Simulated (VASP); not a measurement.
# GaAs (F-43m) in VASP: settings compared

Aim: see how the results for GaAs move with the level of theory and the settings. Levels: PBE, LDA. Tasks: evGW0 quasiparticle levels, elastic constants, band structure.

Everything below comes from runs of VASP 6.6.1. Logs are shortened: lines on timing, memory, paths and dates and some standing lists are left out, and cuts for length are marked.

**Experimental background.**

From “Evidence of valence band perturbations in GaAsN/GaAs(001): A combined variable-angle spectroscopic ellipsometry and modulated photoreflectance investigation”, 2008, arxiv:0805.2212, for a bulk crystal of GaAs at 300 K: band gap 1.418 ± 0.005 eV (direct).

How close the calculation comes is told below.

## Step 1: Starting point

Symmetry: F-43m, No. 216, cubic system. The conventional cell has a = 5.663 Å, b = 5.663 Å, c = 5.663 Å, α = 90.00°, β = 90.00°, γ = 90.00°. Ga (site symmetry -43m) has 4 As at 2.45 Å as nearest neighbours. Around As (site symmetry -43m) lie 4 Ga at 2.45 Å.

## Step 2: EvGW0 quasiparticle levels, PBE

Input file POSCAR:

```
GaAs                                    
1.0
    0.0000000000      2.8313993252      2.8313993252
    2.8313993252      0.0000000000      2.8313993252
    2.8313993252      2.8313993252      0.0000000000
  Ga              As            
     1     1
Direct
     0.0000000000000000    0.0000000000000000    0.0000000000000000
     0.2500000000000000    0.2500000000000000    0.2500000000000000
```

Input file INCAR.step1:

```
PREC = Accurate
ENCUT = 500
EDIFF = 1E-8
ISMEAR = 0
SIGMA = 0.01
LREAL = F
LASPH = T
NELM = 80
ALGO = Fast
LWAVE = T
LCHARG = F
GGA = PE
KPAR = 4
```

Input file INCAR.step2:

```
PREC = Accurate
ENCUT = 500
EDIFF = 1E-8
ISMEAR = 0
SIGMA = 0.01
LREAL = F
LASPH = T
NELM = 1
ALGO = Exact
LWAVE = T
LCHARG = F
GGA = PE
KPAR = 4
NBANDS = 178
LOPTICS = T
ISTART = 1
```

Input file INCAR.step3:

```
PREC = Accurate
ENCUT = 500
EDIFF = 1E-8
ISMEAR = 0
SIGMA = 0.01
LREAL = F
LASPH = T
ALGO = EVGW0
LWAVE = F
LCHARG = F
GGA = PE
KPAR = 4
NELMGW = 4
NBANDS = 178
ENCUTGW = 150
NOMEGA = 48
PRECFOCK = Fast
ISTART = 1
NBANDSGW = 17
```

Input file KPOINTS:

```
Automatic mesh
0
Gamma
  4 4 4
```

Potentials or basis: VASP PAW PBE potentials, release 64 (Ga_d_GW, As_GW).

On the command line:

```bash
> cat potpaw_PBE.64/Ga_d_GW/POTCAR potpaw_PBE.64/As_GW/POTCAR > POTCAR
> cp INCAR.step1 INCAR
> mpirun -np 4 vasp_std > vasp.out
> cp INCAR.step2 INCAR
> mpirun -np 4 vasp_std > vasp.out
> cp INCAR.step3 INCAR
> mpirun -np 4 vasp_std > vasp.out
```

OUTCAR:

```text
PREC = Accurate
   ENCUT = 500
   EDIFF = 1E-8
   ISMEAR = 0
   LREAL = F
   LASPH = T
   GGA = PE
   NELMGW = 4
   ENCUTGW = 150
   PRECFOCK = Fast
   ISTART = 1

 ion  position               nearest neighbor table
   1  0.000  0.000  0.000-   2 2.45   2 2.45   2 2.45   2 2.45
   2  0.250  0.250  0.250-   1 2.45   1 2.45   1 2.45   1 2.45

  LATTYP: Found a face centered cubic cell.
 ALAT       =     5.6627986504

  Lattice vectors:

 A1 = (   0.0000000000,   2.8313993252,   2.8313993252)
 A2 = (   2.8313993252,   0.0000000000,   2.8313993252)
 A3 = (   2.8313993252,   2.8313993252,   0.0000000000)

Analysis of symmetry for initial positions (statically):
=====================================================================
 Subroutine PRICEL returns:
 Original cell was already a primitive cell.

 Routine SETGRP: Setting up the symmetry group for a
 face centered cubic supercell.

 Subroutine GETGRP returns: Found 24 space group operations
 (whereof 24 operations were pure point group operations)
 out of a pool of 48 trial point group operations.

The static configuration has the point symmetry T_d .

Analysis of symmetry for dynamics (positions and initial velocities):
=====================================================================
 Subroutine PRICEL returns:
 Original cell was already a primitive cell.

 Routine SETGRP: Setting up the symmetry group for a
 face centered cubic supercell.

 Subroutine GETGRP returns: Found 24 space group operations
 (whereof 24 operations were pure point group operations)
 out of a pool of 48 trial point group operations.

The dynamic configuration has the point symmetry T_d .

 Subroutine INISYM returns: Found 24 space group operations
 (whereof 24 operations are pure point group operations),
 and found     1 'primitive' translations

----------------------------------------------------------------------------------------

                                     Primitive cell

  volume of cell :      45.3976

  direct lattice vectors                    reciprocal lattice vectors
     0.000000000  2.831399325  2.831399325    -0.176591128  0.176591128  0.176591128
     2.831399325  0.000000000  2.831399325     0.176591128 -0.176591128  0.176591128
     2.831399325  2.831399325  0.000000000     0.176591128  0.176591128 -0.176591128

  length of vectors
     4.004203326  4.004203326  4.004203326     0.305864805  0.305864805  0.305864805

  position of ions in fractional coordinates (direct lattice)
     0.000000000  0.000000000  0.000000000
     0.250000000  0.250000000  0.250000000

  ion indices of the primitive-cell ions
   primitive index   ion index
                 1           1
                 2           2

----------------------------------------------------------------------------------------

 KPOINTS: Automatic mesh

Automatic generation of k-mesh.
 Grid dimensions read from file:
 generate k-points for:    4    4    4

 Generating k-lattice:

  Cartesian coordinates                     Fractional coordinates (reciprocal lattice)
    -0.044147782  0.044147782  0.044147782     0.250000000  0.000000000  0.000000000
     0.044147782 -0.044147782  0.044147782     0.000000000  0.250000000  0.000000000
     0.044147782  0.044147782 -0.044147782     0.000000000  0.000000000  0.250000000

  Length of vectors
     0.076466201  0.076466201  0.076466201

  Shift w.r.t. Gamma in fractional coordinates (k-lattice)
     0.000000000  0.000000000  0.000000000

 Subroutine IBZKPT returns following result:
 ===========================================

 Found      8 irreducible k-points:

 Following reciprocal coordinates:
            Coordinates               Weight
  0.000000  0.000000  0.000000      1.000000
  0.250000  0.000000  0.000000      8.000000
  0.500000  0.000000  0.000000      4.000000
  0.250000  0.250000  0.000000      6.000000
  0.500000  0.250000  0.000000     24.000000
 -0.250000  0.250000  0.000000     12.000000
  0.500000  0.500000  0.000000      3.000000
 -0.250000  0.500000  0.250000      6.000000
   k-points           NKPTS =      8   k-points in BZ     NKDIM =     64   number of bands    NBANDS=    178
   number of dos      NEDOS =    301   number of ions     NIONS =      2
   total plane-waves  NPLWV =  27000
   dimension x,y,z NGX =    30 NGY =   30 NGZ =   30
   dimension x,y,z NGXF=    60 NGYF=   60 NGZF=   60
   ions per type =               1   1
   NGX,Y,Z   is equivalent  to a cutoff of  12.46, 12.46, 12.46 a.u.
   NGXF,Y,Z  is equivalent  to a cutoff of  24.91, 24.91, 24.91 a.u.
 SYSTEM =  unknown system
   PREC   = accura    normal or accurate (medium, high low for compatibility)
   ISTART =      1    job   : 0-new  1-cont  2-samecut
   ICHARG =      0    charge: 1-file 2-atom 10-const
   ISPIN  =      1    spin polarized calculation?
   LNONCOLLINEAR =      F non collinear calculations
   LSORBIT =      F    spin-orbit coupling
   LASPH  =      T    aspherical Exc in radial PAW
   ENCUT  =  500.0 eV  36.75 Ry    6.06 a.u.   7.30  7.30  7.30*2*pi/ulx,y,z
   NELM   =     60;   NELMIN=  2; NELMDL=  0     # of ELM steps
   EDIFF  = 0.1E-07   stopping-criterion for ELM
   LREAL  =      F    real-space projection
   EDIFFG = 0.1E-06   stopping-criterion for IOM
   NSW    =      0    number of steps for IOM
   IBRION =     -1    ionic relax: 0-MD 1-quasi-New 2-CG
   NFREE  =      0    steps in history (QN), initial steepest desc. (CG)
   ISIF   =      0    stress and relaxation
   ISYM   =      3    0-nonsym 1-usesym 2-fastsym
   POTIM  = 0.5000    time-step for ionic-motion
   TEBEG  =    0.0;   TEEND  =   0.0 temperature during run
   PSTRESS=    0.0 pullay stress
   NELECT =      18.0000    total number of electrons
   NUPDOWN=      -1.0000    fix difference up-down
   EMIN   =  10.00;   EMAX   =-10.00  energy-range for DOS
   EFERMI =   0.00;   METHOD = LEGACY
   ISMEAR =     0;   SIGMA  =   0.01  broadening in eV -4-tet -1-fermi 0-gaus
   EFERMI_NEDOS =   21; number of points for ismear=-14 and -15
   IALGO  =     38    algorithm
   IMIX   =      4    mixing-type and parameters
     AMIX     =   0.40;   BMIX     =  1.00
     AMIX_MAG =   1.60;   BMIX_MAG =  1.00
  volume/ion in A,a.u.               =      22.70       153.18
  Fermi-wavevector in a.u.,A,eV,Ry     =   1.202692  2.272759 19.680404  1.446469
  Thomas-Fermi vector in A             =   2.338467
   LORBIT       =      0    0 simple, 1 ext, 2 COOP (PROOUT), +10 PAW based schemes
   GGA     = PE    functional components
   LHFCALC =     T    Hartree Fock is set to
   PRECFOCK=fast      Normal, Fast or Accurate (Low or Medium for compatibility)
   ENCUT4O =  -1.0   cutoff for four orbital integrals eV
   NKREDX  =     1    reduce k-point grid by
   NKREDY  =     1    reduce k-point grid by
   NKREDZ  =     1    reduce k-point grid by
   AEXX    =    1.0000 exact exchange contribution
   HFSCREEN=    0.0000 screening length (either q_TF or 0.3 A-1)
   HFSCREENC=   0.0000 screening length for correlation (either q_TF or 0.3 A-1)
   ENCUTFOCK=  -1.0 apply spherical cutoff to Coloumb kernel
   IVDW    =     0    specifies the selected vdW correction
   LEPSILON=     F    determine dielectric tensor
   LRPA    =     F    only Hartree local field effects (RPA)
   LRPAFORCE           =     F    calculate RPA forces
   ENCUTGW             = 150.0    cutoff for response function in eV
   ENCUTGWSOFT         = 120.0    soft cutoff for Coulomb kernel in GW response function in eV
   ENCUTLF             =  -1.0    cutoff for local field effects
   NELMGW              =     4    number of iterations in solving QP/BSE equation
   NELMHF              =     1    number of iterations in the inner HF iteration
   NKREDLFX            =     1    NKREDLFY  =   1   NKREDLFZ  =   1
 non-spin polarized calculation
 Gauss-broadening in eV      SIGMA  =   0.01
  energy-cutoff  :      500.00
  volume of cell :       45.40
 maximum number of plane-waves:      1174
 NGX is ok and might be reduce to    30
  NGX = 18; NGY = 18; NGZ = 18
   NGX = 15   NGY = 15   NGZ = 15
 maximum number of plane-waves:       200
 NGX is ok and might be reduce to    18

 QP shifts <psi_nk| G(iteration)W_0 |psi_nk>: iteration 1
 for sc-GW calculations column KS-energies equals QP-energies in previous step
 and V_xc(KS)=  KS-energies - (<T + V_ion + V_H > + <T+V_H+V_ion>^1  + <V_x>^1)

 k-point   1 :       0.0000    0.0000    0.0000
  band No.  KS-energies  QP-energies   sigma(KS)   V_xc(KS)     V^pw_x(r,r')   Z            occupation Imag(sigma)

      1     -10.9992     -13.2400     -25.0433     -21.7126     -35.0678       0.6727       2.0000       0.1851
      2     -10.9992     -13.2400     -25.0433     -21.7126     -35.0678       0.6727       2.0000       0.1851
      3     -10.9992     -13.2400     -25.0433     -21.7126     -35.0678       0.6727       2.0000       0.1851
      4     -10.9228     -13.1840     -25.1658     -21.8118     -35.1670       0.6742       2.0000       0.1542
      5     -10.9228     -13.1840     -25.1658     -21.8118     -35.1670       0.6742       2.0000       0.1542
      6      -8.8429      -9.2848     -11.8221     -11.1281     -18.0849       0.6367       2.0000       0.8614
[... 9 lines left out ...]
     16      13.9136      13.8132      -9.9316      -9.7969      -4.4890       0.7448       0.0000      -0.3220
     17      15.3565      15.1303      -7.9869      -7.6867      -2.2127       0.7534       0.0000      -0.4275

 k-point   2 :       0.2500    0.0000    0.0000
  band No.  KS-energies  QP-energies   sigma(KS)   V_xc(KS)     V^pw_x(r,r')   Z            occupation Imag(sigma)

      1     -11.0399     -13.2359     -24.7653     -21.4952     -34.7390       0.6715       2.0000       0.1996
      2     -10.9884     -13.2327     -25.0680     -21.7343     -35.0953       0.6732       2.0000       0.1837
      3     -10.9884     -13.2327     -25.0680     -21.7343     -35.0953       0.6732       2.0000       0.1837
      4     -10.9224     -13.1864     -25.1651     -21.8127     -35.1696       0.6753       2.0000       0.1544
      5     -10.9224     -13.1864     -25.1651     -21.8127     -35.1696       0.6753       2.0000       0.1544
      6      -8.1550      -8.6374     -12.2253     -11.4946     -18.2948       0.6603       2.0000       0.8208
[... 9 lines left out ...]
     16      12.8331      12.6684      -9.2661      -9.0475      -3.9687       0.7534       0.0000      -0.2964
     17      15.7319      15.6168      -8.8196      -8.6664      -2.8224       0.7513       0.0000      -0.4999

 k-point   3 :       0.5000    0.0000    0.0000
  band No.  KS-energies  QP-energies   sigma(KS)   V_xc(KS)     V^pw_x(r,r')   Z            occupation Imag(sigma)
[... 595 lines left out ...]
      1     -14.1865     -14.2577     -24.5140      10.2209     -34.4929       0.6681       2.0000       0.2335
      2     -14.1615     -14.2161     -25.1075      10.8650     -35.2030       0.6737       2.0000       0.1852
      3     -14.1615     -14.2161     -25.1075      10.8650     -35.2030       0.6737       2.0000       0.1852
      4     -14.1207     -14.2285     -25.0689      10.7889     -35.0664       0.6767       2.0000       0.1415
      5     -14.1269     -14.2001     -25.1628      10.9277     -35.2037       0.6767       2.0000       0.1430
      6      -7.0025      -7.0159     -13.0047       5.9827     -18.4634       0.6868       2.0000       0.6371
[... 9 lines left out ...]
     16      16.9536      16.9525     -10.0571      27.0092      -4.0773       0.7470       0.0000      -0.5566
     17      16.9536      16.9525     -10.0571      27.0092      -4.0773       0.7470       0.0000      -0.5566

 k-point   8 :      -0.2500    0.5000    0.2500
  band No. old QP-enery  QP-energies   sigma(KS)   T+V_ion+V_H  V^pw_x(r,r')   Z            occupation Imag(sigma)

      1     -14.1697     -14.2409     -24.5216      10.2456     -34.5042       0.6705       2.0000       0.2388
      2     -14.1584     -14.2296     -25.0710      10.8070     -35.1513       0.6742       2.0000       0.1803
      3     -14.1477     -14.2196     -25.0861      10.8320     -35.1601       0.6756       2.0000       0.1828
      4     -14.1427     -14.2163     -25.1117      10.8596     -35.1473       0.6732       2.0000       0.1428
      5     -14.1333     -14.2069     -25.1400      10.8975     -35.1741       0.6746       2.0000       0.1411
      6      -6.9496      -6.9630     -13.1240       6.1549     -18.5873       0.6878       2.0000       0.6280
[... 9 lines left out ...]
     16      17.0049      17.0038      -9.5702      26.5736      -3.3961       0.7478       0.0000      -0.6276
     17      17.4289      17.4278     -10.0059      27.4333      -3.5771       0.7394       0.0000      -0.6355
```

Wall time 3.2 min (4 MPI ranks of AMD EPYC 9R45 (Zen 5), shared host); peak memory 0.41 GiB.

Results:

```yaml
Band_gap_on_the_k_mesh_mean-field_level: 0.46 eV, direct
Quasiparticle_gap: 1.48 eV
Least_direct_quasiparticle_gap: 1.48 eV
```

Mean-field levels at points of the mesh, in eV from the valence-band top:
```tsv
k point	band 6	band 7	band 8	band 9	band 10	band 11	band 12	band 13
(0.00, 0.00, 0.00)	-12.69	0.00	0.00	0.00	0.46	3.69	3.69	3.69
(0.50, 0.00, 0.00)	-10.94	-6.63	-1.14	-1.14	0.96	4.60	4.60	7.73
(0.50, 0.50, 0.00)	-10.20	-6.82	-2.67	-2.67	1.44	1.64	10.10	10.18
```

Quasiparticle gap after each update of the energies (eV): 1.36, 1.46, 1.48, 1.48

Caveat: the k mesh is coarse (spacing up to 0.48 Å⁻¹), so the values aren't converged; screening cutoff and mesh are small and nothing is extrapolated, so the quasiparticle values aren't converged.

(Part 1 of 2 ends here.)

Follow-up:

The output of one of the VASP runs behind these results (GaAs, GW on PBE, 4×4×4 mesh) holds a warning:

```
Automatic setting of frequency mesh for GW failed. Frequency mesh
properly not suitable for determining QP energies. Consider
increasing number of kpoints.
```

The frequency grid, with NOMEGA = 48 and OMEGAMAX left to VASP, is too coarse for a Kohn–Sham gap of 0.46 eV. The warning speaks of k-points, but it appears when OMEGAMAX/NOMEGA is more than about half the Kohn–Sham gap, and a denser frequency grid ends it on the same k mesh.

So the calculation was run again with these lines in the INCAR, all else as before:

```
NOMEGA = 144
OMEGAMAX = 30
```

The warning no longer appears. A third run, with NOMEGA = 240, tests whether that is enough.

|  | first run | second run | third run |
| --- | --- | --- | --- |
| quasiparticle gap (eV) | 1.48 | 1.47 | 1.45 |

Here the coarse grid did little harm: the three gaps lie within 0.03 eV. That could only be known by checking. The k mesh, the bands and the response cutoff are unchanged, so this says nothing about their convergence.

All runs used VASP 6.6.1, the later ones in a build with local bug fixes that don't change this comparison. The second took 13 min on one core of an Intel Xeon 6975P-C, on a shared host.
